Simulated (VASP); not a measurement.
# Mg2S3 (P-3m1) in VASP: further runs

The runs below take Mg2S3 through relaxation of cell and atoms, with PBE.

All numbers are computed with VASP 6.6.1; they aren't measurements. Logs are shortened: lines on timing, memory, paths and dates and some standing lists are left out, and cuts for length are marked.

## (1) The cell of the first run

It takes space group P-3m1 (No. 164, trigonal). Conventional cell: a = 4.177 Å, b = 4.177 Å, c = 6.499 Å, α = 90.00°, β = 90.00°, γ = 120.00°. Mg (site symmetry 3m) has 7 S at 2.52 to 2.89 Å within 3.3 Å. Within 3.8 Å of S (site symmetry -3m) lie 6 Mg at 2.89 Å and 6 S at 3.34 Å. S (site symmetry 3m) has 4 Mg at 2.52 to 2.60 Å and 6 S at 3.06 to 3.34 Å within 3.4 Å.

## (2) Relaxation of cell and atoms, PBE

File INCAR:

```
SYSTEM = Mg2S3
PREC = Accurate
ENCUT = 600
EDIFF = 1E-7
ISMEAR = 0
SIGMA = 0.1
LREAL = .False.
LASPH = .True.
NELM = 120
ALGO = Normal
ISIF = 3
LWAVE = .False.
LCHARG = .False.
GGA = PE
IBRION = 2
NSW = 90
EDIFFG = -0.04
GGA_COMPAT = .False.
NELMIN = 4
```

File KPOINTS:

```
regular mesh
0
Gamma
  6 6 4
  0 0 0
```

File POSCAR:

```
Mg2S3
1.0
    4.1772001014      0.0000000000      0.0000000000
   -2.0886000507      3.6175614045      0.0000000000
    0.0000000000      0.0000000000      6.4990448278
Mg S
2 3
Direct
    0.3333333333      0.6666666667      0.2450000000
    0.6666666667      0.3333333333      0.7550000000
    0.0000000000      0.0000000000      0.0000000000
    0.3333333333      0.6666666667      0.6450000000
    0.6666666667      0.3333333333      0.3550000000
```

Potentials or basis: VASP PAW PBE potentials, release 64 (Mg_sv, S).

Launch:

```bash
> cat potpaw_PBE.64/Mg_sv/POTCAR potpaw_PBE.64/S/POTCAR > POTCAR
> mpirun -np 1 vasp_std > vasp.out
```

OUTCAR:

```text
SYSTEM = Mg2S3
   PREC = Accurate
   ENCUT = 600
   EDIFF = 1E-7
   ISMEAR = 0
   LREAL = .False.
   LASPH = .True.
   NELM = 120
   ISIF = 3
   GGA = PE
   IBRION = 2
   NSW = 90
   EDIFFG = -0.04
   NELMIN = 4

 ion  position               nearest neighbor table
   1  0.333  0.667  0.245-   5 2.52   5 2.52   5 2.52
   2  0.667  0.333  0.755-   4 2.52   4 2.52   4 2.52
   3  0.000  0.000  0.000-
   4  0.333  0.667  0.645-   2 2.52   2 2.52   2 2.52
   5  0.667  0.333  0.355-   1 2.52   1 2.52   1 2.52

  LATTYP: Found a hexagonal cell.
 ALAT       =     4.1772001014
 C/A-ratio  =     1.5558375634

  Lattice vectors:

 A1 = (   4.1772001014,   0.0000000000,   0.0000000000)
 A2 = (  -2.0886000507,   3.6175614045,   0.0000000000)
 A3 = (   0.0000000000,   0.0000000000,   6.4990448278)

Analysis of symmetry for initial positions (statically):
=====================================================================
 Subroutine PRICEL returns:
 Original cell was already a primitive cell.

 Routine SETGRP: Setting up the symmetry group for a
 hexagonal supercell.

 Subroutine GETGRP returns: Found 12 space group operations
 (whereof 12 operations were pure point group operations)
 out of a pool of 24 trial point group operations.

The static configuration has the point symmetry D_3d.

Analysis of symmetry for dynamics (positions and initial velocities):
=====================================================================
 Subroutine PRICEL returns:
 Original cell was already a primitive cell.

 Routine SETGRP: Setting up the symmetry group for a
 hexagonal supercell.

 Subroutine GETGRP returns: Found 12 space group operations
 (whereof 12 operations were pure point group operations)
 out of a pool of 24 trial point group operations.

The dynamic configuration has the point symmetry D_3d.

 Subroutine INISYM returns: Found 12 space group operations
 (whereof 12 operations are pure point group operations),
 and found     1 'primitive' translations

----------------------------------------------------------------------------------------

                                     Primitive cell

  volume of cell :      98.2089

  direct lattice vectors                    reciprocal lattice vectors
     4.177200101  0.000000000  0.000000000     0.239394804  0.138214655  0.000000000
    -2.088600051  3.617561404  0.000000000     0.000000000  0.276429309  0.000000000
     0.000000000  0.000000000  6.499044828     0.000000000  0.000000000  0.153868765

  length of vectors
     4.177200101  4.177200101  6.499044828     0.276429309  0.276429309  0.153868765

  position of ions in fractional coordinates (direct lattice)
     0.333333333  0.666666667  0.245000000
     0.666666667  0.333333333  0.755000000
     0.000000000  0.000000000  0.000000000
     0.333333333  0.666666667  0.645000000
     0.666666667  0.333333333  0.355000000

  ion indices of the primitive-cell ions
   primitive index   ion index
                 1           1
                 2           2
                 3           3
                 4           4
                 5           5

----------------------------------------------------------------------------------------

 KPOINTS: regular mesh

Automatic generation of k-mesh.
 Grid dimensions read from file:
 generate k-points for:    6    6    4

 Generating k-lattice:

  Cartesian coordinates                     Fractional coordinates (reciprocal lattice)
     0.039899134  0.023035776  0.000000000     0.166666667  0.000000000  0.000000000
     0.000000000  0.046071552  0.000000000     0.000000000  0.166666667  0.000000000
     0.000000000  0.000000000  0.038467191     0.000000000  0.000000000  0.250000000

  Length of vectors
     0.046071552  0.046071552  0.038467191

  Shift w.r.t. Gamma in fractional coordinates (k-lattice)
     0.000000000  0.000000000  0.000000000

 Subroutine IBZKPT returns following result:
 ===========================================

 Found     24 irreducible k-points:

 Following reciprocal coordinates:
            Coordinates               Weight
  0.000000  0.000000  0.000000      1.000000
  0.166667 -0.000000  0.000000      6.000000
  0.333333  0.000000  0.000000      6.000000
  0.500000  0.000000  0.000000      3.000000
  0.166667  0.166667  0.000000      6.000000
  0.333333  0.166667  0.000000     12.000000
[... 16 lines left out ...]
  0.333333  0.166667  0.500000     12.000000
  0.333333  0.333333  0.500000      2.000000
   k-points           NKPTS =     24   k-points in BZ     NKDIM =     24   number of bands    NBANDS=     23
   number of dos      NEDOS =    301   number of ions     NIONS =      5
   total plane-waves  NPLWV =  69984
   dimension x,y,z NGX =    36 NGY =   36 NGZ =   54
   dimension x,y,z NGXF=    72 NGYF=   72 NGZF=  108
   ions per type =               2   3
   NGX,Y,Z   is equivalent  to a cutoff of  14.33, 14.33, 13.81 a.u.
   NGXF,Y,Z  is equivalent  to a cutoff of  28.65, 28.65, 27.63 a.u.
 SYSTEM =  Mg2S3
   PREC   = accura    normal or accurate (medium, high low for compatibility)
   ISTART =      0    job   : 0-new  1-cont  2-samecut
   ICHARG =      2    charge: 1-file 2-atom 10-const
   ISPIN  =      1    spin polarized calculation?
   LNONCOLLINEAR =      F non collinear calculations
   LSORBIT =      F    spin-orbit coupling
   LASPH  =      T    aspherical Exc in radial PAW
   ENCUT  =  600.0 eV  44.10 Ry    6.64 a.u.   8.34  8.34 12.98*2*pi/ulx,y,z
   NELM   =    120;   NELMIN=  4; NELMDL= -5     # of ELM steps
   EDIFF  = 0.1E-06   stopping-criterion for ELM
   LREAL  =      F    real-space projection
   EDIFFG = -.4E-01   stopping-criterion for IOM
   NSW    =     90    number of steps for IOM
   IBRION =      2    ionic relax: 0-MD 1-quasi-New 2-CG
   NFREE  =      1    steps in history (QN), initial steepest desc. (CG)
   ISIF   =      3    stress and relaxation
   ISYM   =      2    0-nonsym 1-usesym 2-fastsym
   POTIM  = 0.5000    time-step for ionic-motion
   TEBEG  =    0.0;   TEEND  =   0.0 temperature during run
   PSTRESS=    0.0 pullay stress
   NELECT =      38.0000    total number of electrons
   NUPDOWN=      -1.0000    fix difference up-down
   EMIN   =  10.00;   EMAX   =-10.00  energy-range for DOS
   EFERMI =   0.00;   METHOD = LEGACY
   ISMEAR =     0;   SIGMA  =   0.10  broadening in eV -4-tet -1-fermi 0-gaus
   EFERMI_NEDOS =   21; number of points for ismear=-14 and -15
   IALGO  =     38    algorithm
   IMIX   =      4    mixing-type and parameters
     AMIX     =   0.40;   BMIX     =  1.00
     AMIX_MAG =   1.60;   BMIX_MAG =  1.00
  volume/ion in A,a.u.               =      19.64       132.55
  Fermi-wavevector in a.u.,A,eV,Ry     =   1.192941  2.254332 19.362577  1.423109
  Thomas-Fermi vector in A             =   2.328968
   LORBIT       =      0    0 simple, 1 ext, 2 COOP (PROOUT), +10 PAW based schemes
   GGA     = PE    functional components
   LHFCALC =     F    Hartree Fock is set to
   AEXX    =    0.0000 exact exchange contribution
   IVDW    =     0    specifies the selected vdW correction
   LEPSILON=     F    determine dielectric tensor
   LRPA    =     F    only Hartree local field effects (RPA)
 conjugate gradient relaxation of ions
 non-spin polarized calculation
 Gauss-broadening in eV      SIGMA  =   0.10
  energy-cutoff  :      600.00
  volume of cell :       98.21
 maximum number of plane-waves:      3331
 NGX is ok and might be reduce to    36
   NGX = 17   NGY = 17   NGZ = 25

--------------------------------------- Ionic step        1  -------------------------------------------

 number of electron      37.9999988 magnetization

 Free energy of the ion-electron system (eV)
  ---------------------------------------------------
  ext. energy  EPLUGINS =         0.00000000
  ---------------------------------------------------
  free energy    TOTEN  =       -18.44615427 eV

  energy without entropy =      -18.42277799  energy(sigma->0) =      -18.43446613

------------------------ aborting loop because EDIFF is reached ----------------------------------------

  FORCE on cell =-STRESS in cart. coord.  units (eV):
  Direction    XX          YY          ZZ          XY          YZ          ZX
  --------------------------------------------------------------------------------------
  -------------------------------------------------------------------------------------
  Total       -0.0216303     -0.0216303      1.7607250     -0.0000000      0.0000000      0.0000000
  in kB       -0.3528764     -0.3528764     28.7244284     -0.0000000      0.0000000      0.0000000
  external PRESSURE =       9.3395586 kB  Pullay stress =       0.0000000 kB
[... 98 lines left out ...]
  FREE ENERGIE OF THE ION-ELECTRON SYSTEM (eV)
  ---------------------------------------------------
  free  energy   TOTEN  =       -18.5737501914 eV

  energy  without entropy=      -18.5479190671  energy(sigma->0) =      -18.56083463

[... ionic steps 4 to 13 ...]

--------------------------------------- Ionic step       14  -------------------------------------------

 number of electron      37.9999971 magnetization

------------------------ aborting loop because EDIFF is reached ----------------------------------------

  FORCE on cell =-STRESS in cart. coord.  units (eV):
  Direction    XX          YY          ZZ          XY          YZ          ZX
  --------------------------------------------------------------------------------------
  -------------------------------------------------------------------------------------
  Total        0.1810677      0.1810677      0.6477545      0.0000000      0.0000000      0.0000000
  in kB        3.0088753      3.0088753     10.7639994      0.0000000      0.0000000      0.0000000
  external PRESSURE =       5.5939166 kB  Pullay stress =       0.0000000 kB
[... 63 lines left out ...]
  energy  without entropy=      -18.7430070552  energy(sigma->0) =      -18.75206709

--------------------------------------- Ionic step       16  -------------------------------------------

 number of electron      38.0000004 magnetization

 Free energy of the ion-electron system (eV)
  ---------------------------------------------------
  ext. energy  EPLUGINS =         0.00000000
  ---------------------------------------------------
  free energy    TOTEN  =       -18.76323717 eV

  energy without entropy =      -18.74477675  energy(sigma->0) =      -18.75400696

 E-fermi :   3.0697     XC(G=0):  -9.5005

 val. band max:        3.0538423225   @ k =   0.3333   0.3333   0.0000
 cond. band min:       3.0880565037   @ k =   0.1667   0.1667   0.2500
 fundamental gap:      0.0342141812
 Fermi energy:         3.0696565080

 k-point     1 :       0.0000    0.0000    0.0000
  band No.  band energies     occupation
      1     -71.5878      2.00000
      2     -71.5865      2.00000
      3     -38.3708      2.00000
      4     -38.3684      2.00000
      5     -38.3466      2.00000
      6     -38.3466      2.00000
[... 645 lines left out ...]
  FREE ENERGIE OF THE ION-ELECTRON SYSTEM (eV)
  ---------------------------------------------------
  free  energy   TOTEN  =       -18.7632371731 eV

  energy  without entropy=      -18.7447767458  energy(sigma->0) =      -18.75400696

 reached required accuracy - stopping structural energy minimisation
```

It took 12 min on 1 thread of Intel Xeon Platinum 8259CL at 2.50GHz (Skylake/Cascade Lake), shared host; peak memory 0.29 GiB.

What came out:

| Property | Result |
| --- | --- |
| Free energy | -18.7632 eV |
| Relaxed volume | 19.44 Å³/atom |
| Relaxed cell | a = 3.899 Å, b = 3.899 Å, c = 7.382 Å, α = 90.00°, β = 90.00°, γ = 120.00° |
| Space group after relaxing (to 0.1 Å) | P-3m1 (No. 164) |
| Energy gained by relaxing | 63.4 meV/atom |
| Ionic steps | 16 |
| Pressure after relaxing | 0.1 GPa |
| Largest force after relaxing | 0.038 eV/Å |
| Band gap on the k mesh | zero (bands 19 and 20 overlap by 0.95 eV) |

Forces on the atoms (eV/Å):
```
Mg   0.000  0.000  0.038
Mg   0.000  0.000 -0.038
S    0.000  0.000  0.000
S    0.000  0.000 -0.026
S    0.000  0.000  0.026
```

Step by step:
```tsv
step	energy change (eV)	largest force (eV/Å)	pressure (GPa)	volume (Å³)
1	0.0000	0.6614	0.93	98.21
2	-0.0777	0.4135	-0.30	99.84
3	-0.1276	0.1864	-1.53	102.00
4	-0.1157	0.1574	-3.11	106.33
5	-0.1366	0.1055	-2.32	103.92
6	-0.1870	0.2776	-0.15	100.59
7	-0.1892	0.3497	0.41	99.82
8	-0.2154	0.3450	0.45	99.62
9	-0.2817	0.3177	0.42	98.87
10	-0.2314	0.3471	-0.22	96.80
11	-0.2975	0.2815	0.24	98.26
12	-0.3088	0.1058	-0.97	99.06
13	-0.3094	0.0819	-0.76	98.92
14	-0.3133	0.0854	0.56	96.42
15	-0.3150	0.0820	0.09	97.28
16	-0.3171	0.0384	0.06	97.18
```

Final structure:
```cif
data_structure
_symmetry_space_group_name_H-M 'P 1'
_symmetry_Int_Tables_number 1
_cell_length_a 3.8988
_cell_length_b 3.8988
_cell_length_c 7.3824
_cell_angle_alpha 90.000
_cell_angle_beta 90.000
_cell_angle_gamma 120.000
_cell_volume 97.18
loop_
_atom_site_label
_atom_site_type_symbol
_atom_site_fract_x
_atom_site_fract_y
_atom_site_fract_z
_atom_site_occupancy
Mg1 Mg 0.33333 0.66667 0.20640 1
Mg2 Mg 0.66667 0.33333 0.79360 1
S1 S 0.00000 0.00000 0.00000 1
S2 S 0.33333 0.66667 0.65070 1
S3 S 0.66667 0.33333 0.34931 1
```

Caveat: the cutoff is under 1.25 times the usual one of these potentials, so pressure, stress and relaxed cells hold a basis-set (Pulay) error.

## (3) Relaxation of cell and atoms, PBE

INCAR: that of step 2 with these lines changed.

```diff
@@ -2,3 +2,3 @@
 PREC = Accurate
-ENCUT = 600
+ENCUT = 750
 EDIFF = 1E-7
```

KPOINTS is that of step 2.

POSCAR is that of step 2.

Potentials or basis: VASP PAW PBE potentials, release 64 (Mg_sv, S).

Launch:

```bash
> cat potpaw_PBE.64/Mg_sv/POTCAR potpaw_PBE.64/S/POTCAR > POTCAR
> mpirun -np 1 vasp_std > vasp.out
```

OUTCAR:

```text
SYSTEM = Mg2S3
   PREC = Accurate
   ENCUT = 750
   EDIFF = 1E-7
   ISMEAR = 0
   LREAL = .False.
   LASPH = .True.
   NELM = 120
   ISIF = 3
   GGA = PE
   IBRION = 2
   NSW = 90
   EDIFFG = -0.04
   NELMIN = 4

 ion  position               nearest neighbor table
   1  0.333  0.667  0.245-   5 2.52   5 2.52   5 2.52
   2  0.667  0.333  0.755-   4 2.52   4 2.52   4 2.52
   3  0.000  0.000  0.000-
   4  0.333  0.667  0.645-   2 2.52   2 2.52   2 2.52
   5  0.667  0.333  0.355-   1 2.52   1 2.52   1 2.52

  LATTYP: Found a hexagonal cell.
 ALAT       =     4.1772001014
 C/A-ratio  =     1.5558375634

  Lattice vectors:

 A1 = (   4.1772001014,   0.0000000000,   0.0000000000)
 A2 = (  -2.0886000507,   3.6175614045,   0.0000000000)
 A3 = (   0.0000000000,   0.0000000000,   6.4990448278)
[... 293 lines left out ...]
  free  energy   TOTEN  =       -18.5632652553 eV

  energy  without entropy=      -18.5320281697  energy(sigma->0) =      -18.54764671

[... ionic steps 4 to 11 ...]

--------------------------------------- Ionic step       12  -------------------------------------------

 number of electron      38.0000013 magnetization

------------------------ aborting loop because EDIFF is reached ----------------------------------------
[... 73 lines left out ...]
--------------------------------------- Ionic step       14  -------------------------------------------

 number of electron      38.0000000 magnetization

 Free energy of the ion-electron system (eV)
  ---------------------------------------------------
  ext. energy  EPLUGINS =         0.00000000
  ---------------------------------------------------
  free energy    TOTEN  =       -18.75967797 eV

  energy without entropy =      -18.73400773  energy(sigma->0) =      -18.74684285

 E-fermi :   2.9084     XC(G=0):  -9.4705

 val. band max:        2.9061023738   @ k =   0.0000   0.0000   0.0000
 cond. band min:       2.9158006184   @ k =   0.1667  -0.0000   0.2500
 fundamental gap:      0.0096982446
 Fermi energy:         2.9083831782

 k-point     1 :       0.0000    0.0000    0.0000
  band No.  band energies     occupation
      1     -71.6705      2.00000
      2     -71.6704      2.00000
      3     -38.4491      2.00000
      4     -38.4468      2.00000
      5     -38.4230      2.00000
      6     -38.4230      2.00000
[... 645 lines left out ...]
  FREE ENERGIE OF THE ION-ELECTRON SYSTEM (eV)
  ---------------------------------------------------
  free  energy   TOTEN  =       -18.7596779674 eV

  energy  without entropy=      -18.7340077302  energy(sigma->0) =      -18.74684285

 reached required accuracy - stopping structural energy minimisation
```

OSZICAR:

```text
N       E                     dE             d eps       ncg     rms          rms(c)
DAV:   1     0.396748890046E+03    0.39675E+03   -0.26778E+04  1272   0.213E+03
DAV:   2     0.221271052607E+02   -0.37462E+03   -0.36969E+03  1353   0.502E+02
DAV:   3    -0.143488837891E+02   -0.36476E+02   -0.36127E+02  1712   0.120E+02
[... 165 lines left out ...]
DAV:   3    -0.187596181300E+02    0.45068E-02   -0.18384E-02  1434   0.128E+00    0.188E-01
DAV:   4    -0.187596671271E+02   -0.48997E-04   -0.23283E-03  1365   0.338E-01    0.114E-01
DAV:   5    -0.187596737043E+02   -0.65772E-05   -0.19769E-04  1554   0.160E-01    0.574E-02
DAV:   6    -0.187596788871E+02   -0.51828E-05   -0.42881E-05  1645   0.715E-02    0.993E-03
DAV:   7    -0.187596779540E+02    0.93310E-06   -0.12507E-05  1465   0.377E-02    0.605E-03
DAV:   8    -0.187596779674E+02   -0.13337E-07   -0.95164E-07  1365   0.931E-03
  14 F= -.18759678E+02 E0= -.18746843E+02  d E =-.621252E-03
```

Wall time 15 min (1 thread of Intel Xeon Platinum 8259CL at 2.50GHz (Skylake/Cascade Lake), shared host); peak memory 0.35 GiB.

What came out:

```yaml
Free_energy: -18.7597 eV
Relaxed_volume: 19.60 Å³/atom
Relaxed_cell: a = 3.859 Å, b = 3.859 Å, c = 7.602 Å, α = 90.00°, β = 90.00°, γ = 120.00°
Space_group_after_relaxing_to_0.1_Å: P-3m1 (No. 164)
Energy_gained_by_relaxing: 68.7 meV/atom
Ionic_steps: 14
Pressure_after_relaxing: -0.2 GPa
Largest_force_after_relaxing: 0.037 eV/Å
Band_gap_on_the_k_mesh: zero (bands 19 and 20 overlap by 0.87 eV)
```

Forces in eV/Å, atoms in the order of the input:
```
Mg   0.000  0.000 -0.037
Mg   0.000  0.000  0.037
S    0.000  0.000  0.000
S    0.000  0.000 -0.002
S    0.000  0.000  0.002
```

Step by step:
```tsv
step	energy change (eV)	largest force (eV/Å)	pressure (GPa)	volume (Å³)
1	0.0000	0.6613	0.76	98.21
2	-0.0766	0.4124	-0.29	99.53
3	-0.1469	0.1149	-2.03	103.30
4	-0.1896	0.4025	0.97	98.98
5	-0.1901	0.3688	0.66	99.37
6	-0.2308	0.3727	0.83	99.07
7	-0.3108	0.3603	1.31	97.86
8	-0.3007	0.1471	-2.48	102.94
9	-0.3286	0.1504	-0.49	100.06
10	-0.3365	0.0946	-0.33	99.15
11	-0.3407	0.0666	-0.08	97.94
12	-0.3427	0.0410	0.31	97.33
13	-0.3427	0.0398	0.29	97.35
14	-0.3433	0.0370	-0.19	98.02
```

Final structure:
```xyz
5
Lattice="3.8586 0.0000 0.0000 -1.9293 3.3416 0.0000 0.0000 0.0000 7.6023" Properties=species:S:1:pos:R:3 pbc="T T T"
Mg    0.0000    2.2278    1.5616
Mg    1.9293    1.1139    6.0407
S     1.9293    3.3416    0.0000
S     0.0000    2.2278    4.9203
S     1.9293    1.1139    2.6820
```

Caveat: a cell axis changed by over 15 % at a fixed basis, so the end point is rough.

The «fundamental gap» in VASP's log is the distance between the sampled levels on either side of the Fermi energy, which even a metal has on a finite mesh.

A closer look at the VASP input:

There is a fault in the input of one of the VASP runs behind these results (Mg2S3, PBE, 6×6×4 mesh, Mg_sv). ENCUT = 600 eV leaves little margin over the default cutoff (ENMAX) of the Mg_sv potential. An incomplete basis shows most in the stress, where it acts as a false pressure (Pulay stress), and so also in a relaxed cell. The usual choice for stresses is about 1.3 times the largest ENMAX.

The run was repeated with this line in the INCAR, all else as before:

```
ENCUT = 650
```

|  | first run | second run |
| --- | --- | --- |
| relaxed volume per atom (Å³) | 19.44 | 19.44 |
| relaxed length of the first cell vector (Å) | 3.899 | 3.871 |
| relaxed length of the third cell vector (Å) | 7.382 | 7.493 |

With the change the third cell vector grows by 0.111 Å (1.5 %) and the first cell vector shrinks by 0.028 Å (0.7 %). As far as this setting goes, the second run's values are the better ones. But the second run ends far from its input cell, whose plane waves it kept, so it should be relaxed again from there. The other settings and the input cell are as before, and weren't tested.

Both runs used VASP 6.6.1, the later one in a build with local bug fixes that don't change this comparison. The second took 9.7 min on one core of an Intel Xeon 6975P-C, on a shared host.
